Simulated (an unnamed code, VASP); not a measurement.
# TiO2 (Rutile): VASP beside the unnamed code, part 2 of 2

One calculation is typed for both programs; each brings its own data sets. How far apart do they land? The cell is taken from a series of runs on this material, whose earlier steps may have relaxed, scaled, displaced or heated it; both programs get it as it stands.

VASP 6.6.1 and the unnamed code.

So far: The structure; VASP: G0W0 gap, LDA.

## 3. The unnamed code: G0W0 gap, LDA

Level of this step: the unnamed code beside VASP: G0W0 on Kohn-Sham DFT, plane waves, LDA (unnamed code).

The unnamed code runs on its PAW soft_1 files.

The same cell, functional (in two slightly different forms) and mesh now go to the unnamed code, which takes its cutoff from its data sets.

Input file input.yaml:

```yaml
crystal:
  lattice:
    - [4.5922, 0.0, 0.0]
    - [0.0, 4.5922, 0.0]
    - [0.0, 0.0, 2.9574]
  atoms:
    - { symbol: Ti, position: [0.0, 0.0, 0.0] }
    - { symbol: Ti, position: [0.5, 0.5, 0.5] }
    - { symbol: O, position: [0.30496, 0.30496, 0.0] }
    - { symbol: O, position: [0.19504, 0.80496, 0.5] }
    - { symbol: O, position: [0.69504, 0.69504, 0.0] }
    - { symbol: O, position: [0.80496, 0.19504, 0.5] }
kpoints:
  mp_grid: { grid: [4, 4, 4] }
hamiltonian:
  xc: lda
  pseudopotentials: { kind: paw, paw: { folder: soft_1 }, xc_functional: pbe }
scf:
  occupations: { method: fixed }
gw:
  n_empty_bands: 141
  ecut_chi: 100
  qp_bands: [v2, c2]
  qp_kpoints: band_edges
  screening: { model: contour_deformation }
```

Run with:

```bash
> dft run input.yaml --threads 2 --pin off --max-ram 73728MiB --backend cuda --events-out ev --progress --plain --runs-dir out --devices 1 --max-vram 13GiB
```

Numbers of over 12 decimals in the logs are rounded to 6 here.

What it wrote:

```text
GPUs: using 1 of 1 available (devices: 1).
Engine: dft, x86_64-unknown-linux-gnu
Pseudopotentials: kind: paw
Pseudopotential: Ti, paw, valence charge 12, recommended cutoff 420 eV (normal), soft_1/Ti.paw
Pseudopotential: O, paw, valence charge 6, recommended cutoff 420 eV (normal), soft_1/O.paw
Functional definition: SPW92
  exchange = slater_x
  correlation = pw_c
device memory: the entry about to start is reckoned to put 0.7 GiB on a device that reports 29.7 GiB free (of which the cap on the GPU budget leaves the run 13.0 GiB)
GPU FFT provider: cuFFT
GPU libraries: cuBLAS 13.8.2, cuFFT 12.4.0, cuSOLVER 12.3.4
Crystal: 6 atoms, lattice volume = 62.367 Å³
Basis set: ecut = 420 eV, 1217 PW (Γ)
Bands: 30, of which v1, the nominal top of the filled ones, is band 24 counted from 1 (23 counted from 0)
Symmetry: 16 space group operations
Space group: P42/mnm (ITA 136), of the structure as read, at distance tolerance 4.0e-5 Å
k-points: 18 of 64
Non-local potential: Ti, projectors of the file, l = 0: 3, l = 1: 2, l = 2: 3, l = 3: 1
Non-local potential: O, projectors of the file, l = 0: 2, l = 1: 2, l = 2: 1
PAW form: soft (Blöchl's): semilocal exchange-correlation on the pseudo side does not see the compensation charge
PAW frozen core: Ti, regenerated for the run's functional, and the local potential with it (the file was generated under x = pbe(κ = 0.804, μ = 0.219515), c = pbe(β = 0.066725))
PAW frozen core: O, regenerated for the run's functional, and the local potential with it (the file was generated under x = pbe(κ = 0.804, μ = 0.219515), c = pbe(β = 0.066725))
PAW one-centre angular grid: Ti, 590 points (default); XC on 64 Gauss nodes
PAW one-centre angular grid: O, 110 points (default); XC on 64 Gauss nodes
Initial density: superposition of atomic densities (chi_scale 0.1, normalization cell, long waves kept (reshape's long-wave potential 0.00 eV rms))
Initial wavefunctions: pseudopotential atomic-orbital guess
GPU buffer pool allocated for 20480 grid points (all kernels)
GPU transforms: local potential and band sums: pruned to the plane-wave sphere, on 32×32×20
Functional: x = slater, c = lda
SCF iter   1: F=—  HF=-7130.615798 eV  |F-HF|=—  |Δ(HF+E_count)|=         —  Δρ=5.40e-2  dr2=1.68e0  ethr=3.10e-3  ⟨swp⟩=4.1  Hψ=1799  notcnv=0  defer=49
preconditioner: auto → Resta (q_TF=auto, 2.612 Å⁻¹)  ε∞=8.8  [insulator: Δε(μ)=1.909 eV  Ē_g=9.502 eV  n_scr=18 (ndim 8)  ℏωp=26.6 eV  f_vac=0.000  ε∞_Penn≈8.8]
SCF iter   2: F=—  HF=-7130.471178 eV  |F-HF|=—  |Δ(HF+E_count)|=   1.45e-1  Δρ=3.26e-2  dr2=5.42e-1  ethr=3.10e-3  ⟨swp⟩=2.8  Hψ=974  notcnv=0  defer=40
SCF iter   3: F=—  HF=-7130.407790 eV  |F-HF|=—  |Δ(HF+E_count)|=   6.34e-2  Δρ=2.09e-2  dr2=2.90e-1  ethr=1.13e-3  ⟨swp⟩=2.0  Hψ=781  notcnv=0  defer=47
SCF iter   4: F=—  HF=-7130.351233 eV  |F-HF|=—  |Δ(HF+E_count)|=   5.66e-2  Δρ=4.03e-3  dr2=1.03e-2  ethr=6.03e-4  ⟨swp⟩=2.7  Hψ=1007  notcnv=0  defer=32
SCF iter   5: F=—  HF=-7130.351719 eV  |F-HF|=—  |Δ(HF+E_count)|=   4.87e-4  Δρ=1.37e-3  dr2=1.41e-3  ethr=2.14e-5  ⟨swp⟩=2.0  Hψ=567  notcnv=0  defer=70
SCF iter   6: F=—  HF=-7130.351712 eV  |F-HF|=—  |Δ(HF+E_count)|=   7.19e-6  Δρ=2.99e-4  dr2=4.20e-5  ethr=2.95e-6  ⟨swp⟩=2.0  Hψ=766  notcnv=0  defer=63
SCF iter   7: F=—  HF=-7130.351714 eV  |F-HF|=—  |Δ(HF+E_count)|=   2.40e-6  Δρ=4.05e-5  dr2=1.03e-6  ethr=8.75e-8  ⟨swp⟩=2.1  Hψ=780  notcnv=0  defer=18
SCF iter   8: F=-7130.351714 eV  HF=-7130.351714 eV  |F-HF|=3.36e-8  |Δ(HF+E_count)|=   1.13e-7  Δρ=9.54e-6  dr2=5.32e-8  ethr=2.08e-10  ⟨swp⟩=7.3  Hψ=1577  notcnv=0
SCF 1 converged in 8 iterations: F = -7130.351714 eV  dr2 = 5.32e-8
  greatest PAW one-centre occupation: 0.998 electrons in one spin orbital (limit 2), on the Ti atom at site 1 (counted from 0), in its partial waves of l = 0
device memory: the entry about to start is reckoned to put 0.8 GiB (of the 0.9 GiB reckoned in all, the device holds 0.1 GiB already) on a device that reports 29.6 GiB free (of which the cap on the GPU budget leaves the run 13.0 GiB)
NSCF: frozen V_eff on 18 k-points, pencils in batches of 32, up to order 120
the band table was solved once the SCF had ended and its energy, with any forces and stress, was formed, with the checks that follow a solve (2307 applications of the Hamiltonian). They found nothing against the state; the energy, forces and stress were not computed again (output.eigenvalues in the input reference)
device memory: the entry about to start is reckoned to put 1.9 GiB on a device that reports 29.7 GiB free (of which the cap on the GPU budget leaves the run 13.0 GiB)
NSCF: frozen V_eff on 18 k-points
G₀W₀ screening: q 1/18
[... further progress lines ...]
SCF converged after 8 iterations
Free energy (F): -7130.351714 eV
Harris-Foulkes:  -7130.351714 eV  (|F-HF|=3.36e-8)
Internal energy: -7130.351714 eV  (E = F + TS)
E sigma→0 (E₀):  -7130.351714 eV
Fermi energy:    8.699557 eV
--- Per-component energies (eV) ---
  E_band       = -404.296831
  E_kinetic    = 1225.287355
  E_local      = -3197.228355  (includes V_loc(G=0)·N_el)
  E_nonlocal   = 339.260522
  E_hartree    = 1199.755230
  E_xc         = -512.518010
  E_vxc        = -653.009417  (∫ρ·V_xc dr)
  E_paw        = -2588.856209  (= ΣΔE_a)
  E_vpaw       = -518.112124  (= ΣTr[D̂ρ^β])
  E_aug_tail   = 0.002990  (compensation charges beyond the density's cutoff)
  E_ewald      = -3597.094824
  E_core_change = 1.039587  (= ΣΔE_core)
  E_smearing   = -0.000000  (= −TS)
  E_closure    = -0.000000  (closes the sum)
  Σ components = -7130.351714   (vs F -7130.351714, Δ=0.00e0)
--- Band table (eV; the first three rows and the last of 18) ---
  k-point 0: bands = [... 20 lower, 8.0117, 8.2626, 8.2626, 8.6996, 10.5078, 10.7989, 11.0540, 11.1467, ... 2 higher]
  k-point 1: bands = [... 20 lower, 6.9062, 7.2042, 7.2042, 8.2236, 10.8669, 11.2009, 11.4909, 11.8056, ... 2 higher]
  k-point 2: bands = [... 20 lower, 6.2690, 6.2690, 7.2600, 7.2600, 11.6349, 11.6349, 11.8161, 11.8161, ... 2 higher]
  k-point 17: bands = [... 20 lower, 7.4015, 7.4015, 8.0279, 8.0279, 11.2391, 11.2391, 11.8631, 11.8631, ... 2 higher]
--- G₀W₀: contour deformation, 7 samples at zero and on the imaginary axis and 1 off it, 64 q-points, 141 empty bands' worth ---
  eigenvalues of the whole cell's RPA ε∞ on this k-mesh (on a slab, of 1 + 4πα/V) = 7.5916, 7.5916, 9.5384; static W/v taken at q = 0 is 0.116497
  bands read: the sum over 165 bands ends inside a degenerate multiplet in 11 slots, whose members it reads at an even weight; the widest, k=2: bands 165 to 166 (counted from 1) at 1/2 each
  gw.qp_kpoints: band_edges: 14 of 18 stored k-points solved, in 1 pass; an edge of the gap read off the rows below is read off those points alone
    valence top: of the k-points left out ik 7 came nearest to being solved in a further pass, in band 23 (counted from 1, as in the quasiparticle table): it holds the edge there only if its correction is more favourable than any solved in that band by at least 0.825 eV; those differ by 0.148 eV
    conduction bottom: of the k-points left out ik 5 came nearest to being solved in a further pass, in band 26 (counted from 1, as in the quasiparticle table): it holds the edge there only if its correction is more favourable than any solved in that band by at least 0.504 eV; those differ by 0.166 eV
    ik  band        ε_KS         Σx   Σc(E_QP)       V_xc       Z   E_QP_lin       E_QP  E_QP is
     0    23      8.2626   -26.1154     4.5241   -21.6931  0.7193     8.3643     8.3645  root
     0    24      8.6996   -25.9777     4.6518   -21.4367  0.7081     8.8101     8.8104  root
     0    25     10.5078   -13.3440    -7.0499   -22.0403  0.7198    12.2301    12.1542  root
     0    26     10.7989   -13.3353    -6.7329   -21.6158  0.7210    12.4124    12.3465  root
     1    23      7.2042   -25.2165     4.1440   -21.2173  0.7145     7.3486     7.3490  root
     1    24      8.2236   -25.3302     4.7757   -20.6077  0.7039     8.2767     8.2768  root
     1    25     10.8669   -13.4514    -7.1929   -22.2151  0.7084    12.5122    12.4377  root
     1    26     11.2009   -13.9553    -7.2084   -22.8166  0.7117    12.9379    12.8537  root
     2    23      7.2600   -25.6825     4.9441   -20.7352  0.7006     7.2568     7.2568  root
     2    24      7.2600   -25.6825     4.9441   -20.7352  0.7006     7.2568     7.2568  root
     2    25     11.6349   -14.6132    -7.0176   -23.1197  0.6888    13.2032    13.1238  root
     2    26     11.6349   -14.6132    -7.0176   -23.1197  0.6888    13.2032    13.1238  root
     3    23      7.8818   -25.5163     4.5359   -21.0766  0.7081     7.9777     7.9779  root
     3    24      8.4658   -25.8156     4.7463   -21.1452  0.7068     8.5416     8.5417  root
     3    25     10.8104   -13.7020    -6.9325   -22.2266  0.7139    12.4786    12.4025  root
     3    26     11.1269   -13.5887    -6.8137   -21.9090  0.7102    12.7031    12.6336  root
     4    23      7.3547   -24.8272     4.4129   -20.5125  0.7001     7.4527     7.4529  root
     4    24      8.1685   -25.5680     4.8201   -20.7962  0.7041     8.2167     8.2168  root
     4    25     10.8259   -13.3161    -7.1319   -22.0230  0.7119    12.4735    12.4009  root
     4    26     11.5375   -14.2276    -7.2736   -23.1055  0.7007    13.2303    13.1417  root
     6    23      7.9489   -25.4166     4.8227   -20.6299  0.7016     7.9849     7.9850  root
     6    24      7.9489   -25.4166     4.8227   -20.6299  0.7016     7.9849     7.9850  root
     6    25     11.1860   -13.7652    -7.0074   -22.3117  0.7058    12.8023    12.7250  root
     6    26     11.1860   -13.7652    -7.0074   -22.3117  0.7058    12.8023    12.7250  root
[...]
15    23      7.6439   -26.0651     4.6196   -21.4953  0.7196     7.6937     7.6938  root
    15    24      7.6439   -26.0651     4.6196   -21.4953  0.7196     7.6937     7.6938  root
    15    25     10.5528   -13.5332    -6.8828   -22.0456  0.7217    12.2547    12.1825  root
    15    26     10.5528   -13.5332    -6.8828   -22.0456  0.7217    12.2547    12.1825  root
    17    23      8.0279   -26.1596     4.7371   -21.4764  0.7132     8.0817     8.0818  root
    17    24      8.0279   -26.1596     4.7371   -21.4764  0.7132     8.0817     8.0818  root
    17    25     11.2391   -13.8480    -6.9025   -22.2467  0.7021    12.8053    12.7353  root
    17    26     11.2391   -13.8480    -6.9025   -22.2467  0.7021    12.8053    12.7353  root
```

Run time: 8.2 s. Hardware: 1 × NVIDIA H100 80GB HBM3 (shared by up to 6 runs) with 2 threads of AMD EPYC 7R13 (Zen 3), shared host; peak memory 1.1 GiB.

## 4. Comparison

Known differences besides the potentials themselves: the two LDA forms differ slightly; fixed occupations in the unnamed code, narrow Gaussian smearing in VASP; the cutoff is 420 eV in the unnamed code and 440 eV in VASP; VASP's log shows a relativistic correction to its local exchange, the unnamed code's none; the unnamed code integrates over frequency by contour deformation, VASP on a grid of NOMEGA points; the unnamed code's G0W0 levels solve the quasiparticle equation, VASP's are linearised. Total energies have different zeros and are not compared.

Both answers:

```
                   quantity  unnamed  VASP  difference
  G0W0 gap on the mesh (eV)    3.28  3.43       -0.16
Kohn-Sham gap under it (eV)    1.81  1.79       +0.02
```

## 5. Summary of results

```json
{"difference in G0W0 gap on the mesh (G0W0 gap, LDA)": "-0.16 eV"}
```

What this shows: The difference in G0W0 gap on the mesh is -0.16 eV (G0W0 gap, LDA). Part of the difference in the G0W0 gap can come from VASP's linearised levels. Such differences can come from data sets, numerical settings and the points named under the comparisons, not from the functional's error against experiment.

## Correction: the frequency grid was too coarse

The run discussed here is from an earlier part, so its input isn't shown above.

The frequency grid of VASP's G0W0 run drew no warning, which doesn't mean that it is fine enough. The input set NOMEGA = 64 and nothing else about the grid, which reaches 403 eV with a spacing of 0.66 eV near 10 eV. Unless CSHIFT is set, fewer frequencies also mean a wider broadening of the response, and a wide broadening shifts the quasiparticle levels.

The rerun takes more frequencies, sets the end of the grid's dense part (OMEGAMAX), and fixes CSHIFT so that grid and broadening can be tested one at a time. After a fresh ground state and empty bands, the GW step runs with these changes:

```diff
-NOMEGA = 64
+NOMEGA = 384
+MAXMEM = 1400
+OMEGAMAX = 30
+CSHIFT = 0.2
```

MAXMEM only caps each rank's memory. All runs of the test:

| run | NOMEGA | OMEGAMAX (eV) | CSHIFT (eV) | spacing near 10 eV (eV) | gap (eV) |
| --- | --- | --- | --- | --- | --- |
| first run | 64 | default | default | 0.66 | 3.434 |
| the same again | 64 | default | default | 0.66 | 3.434 |
| test | 192 | 30 | 0.4 | 0.31 | 3.322 |
| test | 192 | 30 | 0.2 | 0.31 | 3.302 |
| rerun | 384 | 30 | 0.2 | 0.15 | 3.303 |

Doubling the grid from 192 to 384 points moves the gap by 2 meV. Halving the broadening from 0.4 to 0.2 eV moves it by 20 meV. So the frequency integration is now good to about 0.02 eV. Differences are taken before rounding. The first run was on 8 MPI ranks of Intel Xeon Platinum 8259CL at 2.50GHz (Skylake/Cascade Lake), shared host. The new runs used another build of VASP 6.6.1, on 14 MPI ranks of AMD EPYC (Zen 3) in a virtual machine, shared host.

The quasiparticle gap on this mesh is 3.30 eV, not 3.43 eV: the first grid put it 0.13 eV (4 %) too high. The GW correction to the starting gap is +1.51 eV in place of +1.64 eV. Anything else that rests on VASP's first quasiparticle levels still carries the first grid's error. Convergence in the bands, the response cutoff and the k mesh is a separate matter, which this test doesn't settle.

Beside the unnamed code, whose run is unchanged:

| quantity (eV) | unnamed code | VASP, first | VASP, rerun | difference, first | difference, rerun |
| --- | --- | --- | --- | --- | --- |
| G0W0 gap | 3.28 | 3.43 | 3.30 | -0.16 | -0.03 |

The two programs' G0W0 gaps were 0.16 eV apart, and now are 0.03 eV apart. Most of the first difference came from VASP's frequency grid.

[Lines on the potential files, build, host, timing and source positions are cut from VASP's logs without a mark.]

[Logs are printed without paths, hosts, clocks, repeated set-up lines and the standing remarks that a program may print on its own settings, such as how far it seeks lower states.]

[Hosts, paths, dates, database ids (printed as entryN), source tags and the programs' standing remarks are cut or masked in the printed files.]
